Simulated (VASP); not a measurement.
# Ca3SiIr (Pm-3m) in VASP: further runs

The runs below take Ca3SiIr through relaxation of cell and atoms, single point, with PBE.

Everything below comes from runs of VASP 6.6.1. Logs are shortened: lines on timing, memory, paths and dates and some standing lists are left out, and cuts for length are marked.

## Step 1: The cell of the first run

The structure is cubic, space group Pm-3m (No. 221). Conventional cell: a = 4.802 Å, b = 4.802 Å, c = 4.802 Å, α = 90.00°, β = 90.00°, γ = 90.00°. Ca (site symmetry 4/mmm) has 2 Ir at 2.40 Å within 3.2 Å. Within 4.5 Å of Si (site symmetry m-3m) lie 12 Ca at 3.40 Å and 8 Ir at 4.16 Å. Ir (site symmetry m-3m) has 6 Ca at 2.40 Å within 3.2 Å.

## Step 2: Relaxation of cell and atoms, PBE

INCAR reads:

```
SYSTEM = Ca3SiIr
ALGO = Normal
EDIFF = 1E-7
EDIFFG = -0.01
ENCUT = 500
GGA = PE
GGA_COMPAT = .FALSE.
IBRION = 2
ISIF = 3
ISMEAR = 0
LASPH = .TRUE.
LCHARG = .FALSE.
LREAL = .FALSE.
LWAVE = .FALSE.
NELM = 120
NELMIN = 4
NSW = 60
PREC = Accurate
SIGMA = 0.0184
```

KPOINTS reads:

```
k-points
0
G
  4 4 4
  0 0 0
```

POSCAR reads:

```
Ca3SiIr
1.0
    4.8022850000      0.0000000000      0.0000000000
    0.0000000000      4.8022850000      0.0000000000
    0.0000000000      0.0000000000      4.8022850000
Ca Si Ir
3 1 1
Direct
    0.5000000000      0.0000000000      0.0000000000
    0.0000000000      0.5000000000      0.0000000000
    0.0000000000      0.0000000000      0.5000000000
    0.5000000000      0.5000000000      0.5000000000
    0.0000000000      0.0000000000      0.0000000000
```

Potentials or basis: VASP PAW PBE potentials, release 64 (Ca_sv, Si, Ir).

Run with:

```console
$ cat potpaw_PBE.64/Ca_sv/POTCAR potpaw_PBE.64/Si/POTCAR potpaw_PBE.64/Ir/POTCAR > POTCAR
$ mpirun -np 1 vasp_std > vasp.out
```

OUTCAR:

```text
SYSTEM = Ca3SiIr
   EDIFF = 1E-7
   EDIFFG = -0.01
   ENCUT = 500
   GGA = PE
   IBRION = 2
   ISIF = 3
   ISMEAR = 0
   LASPH = .TRUE.
   LREAL = .FALSE.
   NELM = 120
   NELMIN = 4
   NSW = 60
   PREC = Accurate

 ion  position               nearest neighbor table
   1  0.500  0.000  0.000-   5 2.40   5 2.40
   2  0.000  0.500  0.000-   5 2.40   5 2.40
   3  0.000  0.000  0.500-   5 2.40   5 2.40
   4  0.500  0.500  0.500-
   5  0.000  0.000  0.000-   1 2.40   2 2.40   3 2.40   3 2.40   2 2.40   1 2.40

  LATTYP: Found a simple cubic cell.
 ALAT       =     4.8022850000

  Lattice vectors:

 A1 = (   4.8022850000,   0.0000000000,   0.0000000000)
 A2 = (   0.0000000000,   4.8022850000,   0.0000000000)
 A3 = (   0.0000000000,   0.0000000000,   4.8022850000)

Analysis of symmetry for initial positions (statically):
=====================================================================
 Subroutine PRICEL returns:
 Original cell was already a primitive cell.

 Routine SETGRP: Setting up the symmetry group for a
 simple cubic supercell.

 Subroutine GETGRP returns: Found 48 space group operations
 (whereof 48 operations were pure point group operations)
 out of a pool of 48 trial point group operations.

The static configuration has the point symmetry O_h .

Analysis of symmetry for dynamics (positions and initial velocities):
=====================================================================
 Subroutine PRICEL returns:
 Original cell was already a primitive cell.

 Routine SETGRP: Setting up the symmetry group for a
 simple cubic supercell.

 Subroutine GETGRP returns: Found 48 space group operations
 (whereof 48 operations were pure point group operations)
 out of a pool of 48 trial point group operations.

The dynamic configuration has the point symmetry O_h .

 Subroutine INISYM returns: Found 48 space group operations
 (whereof 48 operations are pure point group operations),
 and found     1 'primitive' translations

----------------------------------------------------------------------------------------

                                     Primitive cell

  volume of cell :     110.7500

  direct lattice vectors                    reciprocal lattice vectors
     4.802285000  0.000000000  0.000000000     0.208234205  0.000000000  0.000000000
     0.000000000  4.802285000  0.000000000     0.000000000  0.208234205  0.000000000
     0.000000000  0.000000000  4.802285000     0.000000000  0.000000000  0.208234205

  length of vectors
     4.802285000  4.802285000  4.802285000     0.208234205  0.208234205  0.208234205

  position of ions in fractional coordinates (direct lattice)
     0.500000000  0.000000000  0.000000000
     0.000000000  0.500000000  0.000000000
     0.000000000  0.000000000  0.500000000
     0.500000000  0.500000000  0.500000000
     0.000000000  0.000000000  0.000000000

  ion indices of the primitive-cell ions
   primitive index   ion index
                 1           1
                 2           2
                 3           3
                 4           4
                 5           5

----------------------------------------------------------------------------------------

 KPOINTS: k-points

Automatic generation of k-mesh.
 Grid dimensions read from file:
 generate k-points for:    4    4    4

 Generating k-lattice:

  Cartesian coordinates                     Fractional coordinates (reciprocal lattice)
     0.052058551  0.000000000  0.000000000     0.250000000  0.000000000  0.000000000
     0.000000000  0.052058551  0.000000000     0.000000000  0.250000000  0.000000000
     0.000000000  0.000000000  0.052058551     0.000000000  0.000000000  0.250000000

  Length of vectors
     0.052058551  0.052058551  0.052058551

  Shift w.r.t. Gamma in fractional coordinates (k-lattice)
     0.000000000  0.000000000  0.000000000

 Subroutine IBZKPT returns following result:
 ===========================================

 Found     10 irreducible k-points:

 Following reciprocal coordinates:
            Coordinates               Weight
  0.000000  0.000000  0.000000      1.000000
  0.250000  0.000000  0.000000      6.000000
  0.500000  0.000000  0.000000      3.000000
  0.250000  0.250000  0.000000     12.000000
  0.500000  0.250000  0.000000     12.000000
  0.500000  0.500000  0.000000      3.000000
  0.250000  0.250000  0.250000      8.000000
  0.500000  0.250000  0.250000     12.000000
  0.500000  0.500000  0.250000      6.000000
  0.500000  0.500000  0.500000      1.000000
   k-points           NKPTS =     10   k-points in BZ     NKDIM =     10   number of bands    NBANDS=     25
   number of dos      NEDOS =    301   number of ions     NIONS =      5
   total plane-waves  NPLWV =  46656
   dimension x,y,z NGX =    36 NGY =   36 NGZ =   36
   dimension x,y,z NGXF=    72 NGYF=   72 NGZF=   72
   ions per type =               3   1   1
   NGX,Y,Z   is equivalent  to a cutoff of  12.46, 12.46, 12.46 a.u.
   NGXF,Y,Z  is equivalent  to a cutoff of  24.93, 24.93, 24.93 a.u.
 SYSTEM =  Ca3SiIr
   PREC   = accura    normal or accurate (medium, high low for compatibility)
   ISTART =      0    job   : 0-new  1-cont  2-samecut
   ICHARG =      2    charge: 1-file 2-atom 10-const
   ISPIN  =      1    spin polarized calculation?
   LNONCOLLINEAR =      F non collinear calculations
   LSORBIT =      F    spin-orbit coupling
   LASPH  =      T    aspherical Exc in radial PAW
   ENCUT  =  500.0 eV  36.75 Ry    6.06 a.u.   8.76  8.76  8.76*2*pi/ulx,y,z
   NELM   =    120;   NELMIN=  4; NELMDL= -5     # of ELM steps
   EDIFF  = 0.1E-06   stopping-criterion for ELM
   LREAL  =      F    real-space projection
   EDIFFG = -.1E-01   stopping-criterion for IOM
   NSW    =     60    number of steps for IOM
   IBRION =      2    ionic relax: 0-MD 1-quasi-New 2-CG
   NFREE  =      1    steps in history (QN), initial steepest desc. (CG)
   ISIF   =      3    stress and relaxation
   ISYM   =      2    0-nonsym 1-usesym 2-fastsym
   POTIM  = 0.5000    time-step for ionic-motion
   TEBEG  =    0.0;   TEEND  =   0.0 temperature during run
   PSTRESS=    0.0 pullay stress
   NELECT =      43.0000    total number of electrons
   NUPDOWN=      -1.0000    fix difference up-down
   EMIN   =  10.00;   EMAX   =-10.00  energy-range for DOS
   EFERMI =   0.00;   METHOD = LEGACY
   ISMEAR =     0;   SIGMA  =   0.02  broadening in eV -4-tet -1-fermi 0-gaus
   EFERMI_NEDOS =   21; number of points for ismear=-14 and -15
   IALGO  =     38    algorithm
   IMIX   =      4    mixing-type and parameters
     AMIX     =   0.40;   BMIX     =  1.00
     AMIX_MAG =   1.60;   BMIX_MAG =  1.00
  volume/ion in A,a.u.               =      22.15       149.48
  Fermi-wavevector in a.u.,A,eV,Ry     =   1.194308  2.256915 19.406968  1.426372
  Thomas-Fermi vector in A             =   2.330301
   LORBIT       =      0    0 simple, 1 ext, 2 COOP (PROOUT), +10 PAW based schemes
   GGA     = PE    functional components
   LHFCALC =     F    Hartree Fock is set to
   AEXX    =    0.0000 exact exchange contribution
   IVDW    =     0    specifies the selected vdW correction
   LEPSILON=     F    determine dielectric tensor
   LRPA    =     F    only Hartree local field effects (RPA)
 conjugate gradient relaxation of ions
 non-spin polarized calculation
 Gauss-broadening in eV      SIGMA  =   0.02
  energy-cutoff  :      500.00
  volume of cell :      110.75
 maximum number of plane-waves:      2832
 NGX is ok and might be reduce to    36

--------------------------------------- Ionic step        1  -------------------------------------------

 number of electron      42.9999988 magnetization

 Free energy of the ion-electron system (eV)
  ---------------------------------------------------
  ext. energy  EPLUGINS =         0.00000000
  ---------------------------------------------------
  free energy    TOTEN  =       -17.11069317 eV

  energy without entropy =      -17.10995375  energy(sigma->0) =      -17.11032346

 E-fermi :   4.3141     XC(G=0):  -9.9161

 val. band max:        4.3103897222   @ k =   0.5000   0.0000   0.0000
 cond. band min:       4.3413703268   @ k =   0.2500   0.2500   0.0000
 fundamental gap:      0.0309806045
 Fermi energy:         4.3140839022

 k-point     1 :       0.0000    0.0000    0.0000
  band No.  band energies     occupation
      1     -35.3113      2.00000
      2     -35.2226      2.00000
      3     -35.2226      2.00000
      4     -16.6513      2.00000
      5     -16.6513      2.00000
      6     -16.6513      2.00000
[... 17 lines left out ...]
     24       5.3660      0.00000
     25       7.5251      0.00000

 k-point     2 :       0.2500    0.0000    0.0000
  band No.  band energies     occupation
      1     -35.2968      2.00000
      2     -35.2238      2.00000
      3     -35.2224      2.00000
      4     -16.7134      2.00000
      5     -16.6245      2.00000
      6     -16.6245      2.00000
[... 341 lines left out ...]
 POSITION                                       TOTAL-FORCE (eV/Angst)
 -----------------------------------------------------------------------------------
      2.68121     -0.00000      0.00000         0.000000      0.000000      0.000000
     -0.00000      2.68121      0.00000         0.000000      0.000000      0.000000
     -0.00000     -0.00000      2.68121        -0.000000     -0.000000      0.000000
      2.68121      2.68121      2.68121         0.000000      0.000000      0.000000
      0.00000      0.00000      0.00000         0.000000      0.000000      0.000000
 -----------------------------------------------------------------------------------
    total drift:                                0.000000      0.000000     -0.000000

  FREE ENERGIE OF THE ION-ELECTRON SYSTEM (eV)
  ---------------------------------------------------
  free  energy   TOTEN  =       -19.7881902800 eV

  energy  without entropy=      -19.7849664366  energy(sigma->0) =      -19.78657836

--------------------------------------- Ionic step        4  -------------------------------------------

 number of electron      42.9999997 magnetization

 Free energy of the ion-electron system (eV)
  ---------------------------------------------------
  ext. energy  EPLUGINS =         0.00000000
  ---------------------------------------------------
  free energy    TOTEN  =       -19.78880574 eV

  energy without entropy =      -19.78553670  energy(sigma->0) =      -19.78717122

 E-fermi :   2.4216     XC(G=0):  -8.5652

 val. band max:        2.3517052411   @ k =   0.5000   0.2500   0.2500
 cond. band min:       2.4259099536   @ k =   0.2500   0.2500   0.0000
 fundamental gap:      0.0742047125
 Fermi energy:         2.4216287920

 k-point     1 :       0.0000    0.0000    0.0000
  band No.  band energies     occupation
      1     -38.1452      2.00000
      2     -38.1240      2.00000
      3     -38.1240      2.00000
      4     -19.2523      2.00000
      5     -19.2523      2.00000
      6     -19.2523      2.00000
[... 17 lines left out ...]
     24       3.6411      0.00000
     25       4.2397      0.00000

 k-point     2 :       0.2500    0.0000    0.0000
  band No.  band energies     occupation
      1     -38.1420      2.00000
      2     -38.1255      2.00000
      3     -38.1240      2.00000
      4     -19.2437      2.00000
      5     -19.2425      2.00000
      6     -19.2425      2.00000
[... 254 lines left out ...]
 VOLUME and BASIS-vectors are now :
 -----------------------------------------------------------------------------
  energy-cutoff  :      500.00
  volume of cell :      155.25
      direct lattice vectors                 reciprocal lattice vectors
     5.374610599 -0.000000000  0.000000000     0.186059991  0.000000000  0.000000000
    -0.000000000  5.374610599  0.000000000     0.000000000  0.186059991  0.000000000
    -0.000000000 -0.000000000  5.374610599    -0.000000000 -0.000000000  0.186059991

 POSITION                                       TOTAL-FORCE (eV/Angst)
 -----------------------------------------------------------------------------------
      2.68731     -0.00000      0.00000         0.000000      0.000000      0.000000
     -0.00000      2.68731      0.00000         0.000000      0.000000      0.000000
     -0.00000     -0.00000      2.68731        -0.000000     -0.000000      0.000000
      2.68731      2.68731      2.68731         0.000000      0.000000      0.000000
      0.00000      0.00000      0.00000         0.000000      0.000000      0.000000
 -----------------------------------------------------------------------------------
    total drift:                                0.000000      0.000000     -0.000000

  FREE ENERGIE OF THE ION-ELECTRON SYSTEM (eV)
  ---------------------------------------------------
  free  energy   TOTEN  =       -19.7888057378 eV

  energy  without entropy=      -19.7855366970  energy(sigma->0) =      -19.78717122

 reached required accuracy - stopping structural energy minimisation
```

It took 2 min on 1 thread of Intel Xeon (Emerald Rapids), shared host; peak memory 0.23 GiB.

Results:

- Free energy: -19.7888 eV
- Relaxed volume: 31.05 Å³/atom
- Relaxed cell: a = 5.375 Å, b = 5.375 Å, c = 5.375 Å, α = 90.00°, β = 90.00°, γ = 90.00°
- Space group after relaxing (to 0.1 Å): Pm-3m (No. 221)
- Energy gained by relaxing: 535.6 meV/atom
- Ionic steps: 4
- Pressure after relaxing: 0.0 GPa

Step by step:
| step | energy change (eV) | largest force (eV/Å) | pressure (GPa) | volume (Å³) |
| --- | --- | --- | --- | --- |
| 1 | 0.0000 | 0.0000 | 25.38 | 110.75 |
| 2 | -2.3788 | 0.0000 | -3.92 | 177.04 |
| 3 | -2.6775 | 0.0000 | 0.23 | 154.20 |
| 4 | -2.6781 | 0.0000 | -0.04 | 155.25 |

Final structure:
```yaml
crystal:
  lattice:
    - [5.37461, 0.00000, 0.00000]
    - [0.00000, 5.37461, 0.00000]
    - [0.00000, 0.00000, 5.37461]
  atoms:
    - { symbol: Ca, position: [0.50000, 0.00000, 0.00000] }
    - { symbol: Ca, position: [0.00000, 0.50000, 0.00000] }
    - { symbol: Ca, position: [0.00000, 0.00000, 0.50000] }
    - { symbol: Si, position: [0.50000, 0.50000, 0.50000] }
    - { symbol: Ir, position: [0.00000, 0.00000, 0.00000] }
```

Caveat: the volume moved by over 15 % at a fixed basis, so the end points are rough; the highest band isn't always empty, so the run may have too few bands; spin-orbit coupling is left out, which moves the levels of the heavy elements.

## Step 3: Relaxation of cell and atoms, PBE

INCAR reads:

```
SYSTEM = Ca3SiIr
PREC     = Accurate       ! precision mode
ENCUT    = 500            ! plane-wave cutoff, eV
EDIFF    = 1E-7           ! SCF threshold, eV
ISMEAR   = -1             ! smearing method
SIGMA    = 0.01           ! smearing width, eV
LREAL    = .FALSE.        ! projectors in reciprocal space
LASPH    = .TRUE.         ! aspherical terms in the spheres
NELM     = 120            ! most SCF steps
ALGO     = Normal         ! electronic algorithm
ISIF     = 3              ! what is computed and relaxed
LWAVE    = .FALSE.        ! write WAVECAR
LCHARG   = .FALSE.        ! write CHGCAR
GGA      = PE             ! functional
IBRION   = 2              ! ionic algorithm
NSW      = 60             ! ionic steps
EDIFFG   = -0.01          ! ionic threshold
GGA_COMPAT= .FALSE.      
NELMIN   = 4
```

KPOINTS reads:

```
Automatic mesh
0
G
  4 4 4
  0 0 0
```

POSCAR is that of step 2.

Potentials or basis: VASP PAW PBE potentials, release 64 (Ca_sv, Si, Ir).

Run with:

```console
$ cat potpaw_PBE.64/Ca_sv/POTCAR potpaw_PBE.64/Si/POTCAR potpaw_PBE.64/Ir/POTCAR > POTCAR
$ mpirun -np 1 vasp_std > vasp.out
```

It took 84 s on 1 thread of Intel Xeon 8481C, shared host; peak memory 0.23 GiB.

Results (log left out):

```yaml
Free_energy: -19.7900 eV
Relaxed_volume: 31.05 Å³/atom
Relaxed_cell: a = 5.375 Å, b = 5.375 Å, c = 5.375 Å, α = 90.00°, β = 90.00°, γ = 90.00°
Space_group_after_relaxing_to_0.1_Å: Pm-3m (No. 221)
Energy_gained_by_relaxing: 535.8 meV/atom
Ionic_steps: 4
Pressure_after_relaxing: 0.0 GPa
```

The path:
| step | energy change (eV) | largest force (eV/Å) | pressure (GPa) | volume (Å³) |
| --- | --- | --- | --- | --- |
| 1 | 0.0000 | 0.0000 | 25.38 | 110.75 |
| 2 | -2.3792 | 0.0000 | -3.92 | 177.05 |
| 3 | -2.6783 | 0.0000 | 0.23 | 154.20 |
| 4 | -2.6789 | 0.0000 | -0.04 | 155.25 |

Final structure:
```
Ca Si Ir
1.0
     5.37459    0.00000    0.00000
     0.00000    5.37459    0.00000
     0.00000    0.00000    5.37459
Ca Si Ir
3 1 1
Cartesian
  2.6873 0.0000 0.0000
  0.0000 2.6873 0.0000
  0.0000 0.0000 2.6873
  2.6873 2.6873 2.6873
  0.0000 0.0000 0.0000
```

Levels at points of the mesh, in eV from the Fermi level:
```
           k point  band 20  band 21  band 22  band 23  band 24  band 25
(0.00, 0.00, 0.00)    -0.12    -0.12    -0.12     1.22     1.22     1.82
(0.50, 0.00, 0.00)    -0.62     0.27     0.27     0.55     1.73     1.73
(0.50, 0.50, 0.00)    -1.17    -0.81    -0.17     1.49     1.64     1.64
(0.50, 0.50, 0.50)    -0.19    -0.19    -0.19    -0.16    -0.16    -0.16
```

Caveat: the volume moved by over 15 % at a fixed basis, so the end points are rough; the highest band isn't always empty, so the run may have too few bands; spin-orbit coupling is left out, which moves the levels of the heavy elements.

## Step 4: Single point, PBE

This run uses another cell than the first one, of 30.92 Å³/atom.

INCAR reads:

```
PREC = Accurate
ENCUT = 500
EDIFF = 1E-6
ISMEAR = 0
SIGMA = 0.0184
LREAL = False
LASPH = True
NELM = 120
ALGO = Normal
ISIF = 2
LWAVE = False
LCHARG = True
GGA = PE
LELF = True
LVHAR = True
NBANDS = 30
GGA_COMPAT = False
```

KPOINTS reads:

```
regular mesh
0
Gamma
  4 4 4
```

POSCAR, as its differences from that of step 3:

```diff
@@ -2,5 +2,5 @@
 1.0
-    4.8022850000      0.0000000000      0.0000000000
-    0.0000000000      4.8022850000      0.0000000000
-    0.0000000000      0.0000000000      4.8022850000
+    5.3672348817      0.0000000000      0.0000000000
+    0.0000000000      5.3672348817      0.0000000000
+    0.0000000000      0.0000000000      5.3672348817
 Ca Si Ir
```

Run with:

```console
$ cat potpaw_PBE.64/Ca_sv/POTCAR potpaw_PBE.64/Si/POTCAR potpaw_PBE.64/Ir/POTCAR > POTCAR
$ mpirun -np 1 vasp_std > vasp.out
```

Wall time 47 s (1 thread of Intel Xeon 8481C, shared host); peak memory 0.27 GiB.

It converged, with:

```yaml
Free_energy: -19.8012 eV
Pressure: 0.1 GPa
Band_gap_on_the_k_mesh: zero (an odd number of electrons rules out a gap without spin polarisation)
```

Levels at points of the mesh, in eV from the Fermi level:
```tsv
k point	band 19	band 20	band 21	band 22	band 23	band 24	band 25	band 26
(0.00, 0.00, 0.00)	-2.05	-0.13	-0.13	-0.13	1.22	1.22	1.83	3.45
(0.50, 0.00, 0.00)	-1.19	-0.62	0.26	0.26	0.56	1.73	1.73	1.93
(0.50, 0.50, 0.00)	-1.35	-1.17	-0.82	-0.17	1.49	1.65	1.65	3.06
(0.50, 0.50, 0.50)	-0.79	-0.19	-0.19	-0.19	-0.16	-0.16	-0.16	3.22
```

Caveat: spin-orbit coupling is left out, which moves the levels of the heavy elements.

## Step 5: Summary

```tsv
task	cell	smearing	pressure (GPa)	relaxed volume (Å³/atom)
relaxation of cell and atoms	relaxed from a = 4.802 Å, 5 atoms	gaussian 0.0184 eV	0.0	31.05
relaxation of cell and atoms	relaxed from a = 4.802 Å, 5 atoms	fermi-dirac 0.01 eV	0.0	31.05
single point	a = 5.367 Å, 5 atoms	gaussian 0.0184 eV	0.1	-
```

Alike in all rows: level PBE; potentials or basis VASP PAW PBE potentials, release 64 (Ca_sv, Si, Ir); no spin polarisation; k mesh 4 × 4 × 4; cutoff (eV) 500.

Caveats: spin-orbit coupling is left out, which moves the levels of the heavy elements; the volume moved by over 15 % at a fixed basis, so the end points are rough (at least some runs); the highest band isn't always empty, so the run may have too few bands (at least some runs).

Total energies depend on the potentials used, so only differences within one code and one set of settings carry meaning.

The gap in the log of VASP goes by the Fermi energy; the results here count the filled bands.

Follow-up:

There is a warning in the output of some of the VASP runs behind these results:

```
Your highest band is occupied at some k-points! Unless you are
performing a calculation for an insulator or semiconductor, without
unoccupied bands, you have included TOO FEW BANDS!! Please increase
the parameter NBANDS in file INCAR to ensure that the highest band
is unoccupied at all k-points. It is always recommended to include
a few unoccupied bands to accelerate the convergence of
molecular-dynamics runs (even for insulators or semiconductors),
since the presence of unoccupied bands improves wavefunction
prediction and helps to suppress 'band-crossings'.
```

With so few bands the highest one wasn't always empty. A run without an empty band can't tell whether further states should be occupied, and if they should, its results are off.

The runs in the next table were repeated with the change shown and all else as before. The warning no longer appears. No other runs are compared here.

| run | change | quantity | first run | second run |
| --- | --- | --- | --- | --- |
| Ca3SiIr, PBE, 4×4×4 mesh, ISMEAR -1, SIGMA 0.01 | NBANDS default → 35 | relaxed volume per atom (Å³) | 31.05 | 31.05 |
| Ca3SiIr, PBE, 4×4×4 mesh, ISMEAR 0, SIGMA 0.0184 | NBANDS default → 35 | relaxed volume per atom (Å³) | 31.05 | 31.05 |

The values in the table hardly move, which could only be known by checking.

All runs used VASP 6.6.1, the later ones in a build with local bug fixes. The second runs took 112 s to 152 s each on one core of an Intel Xeon, on a shared host.
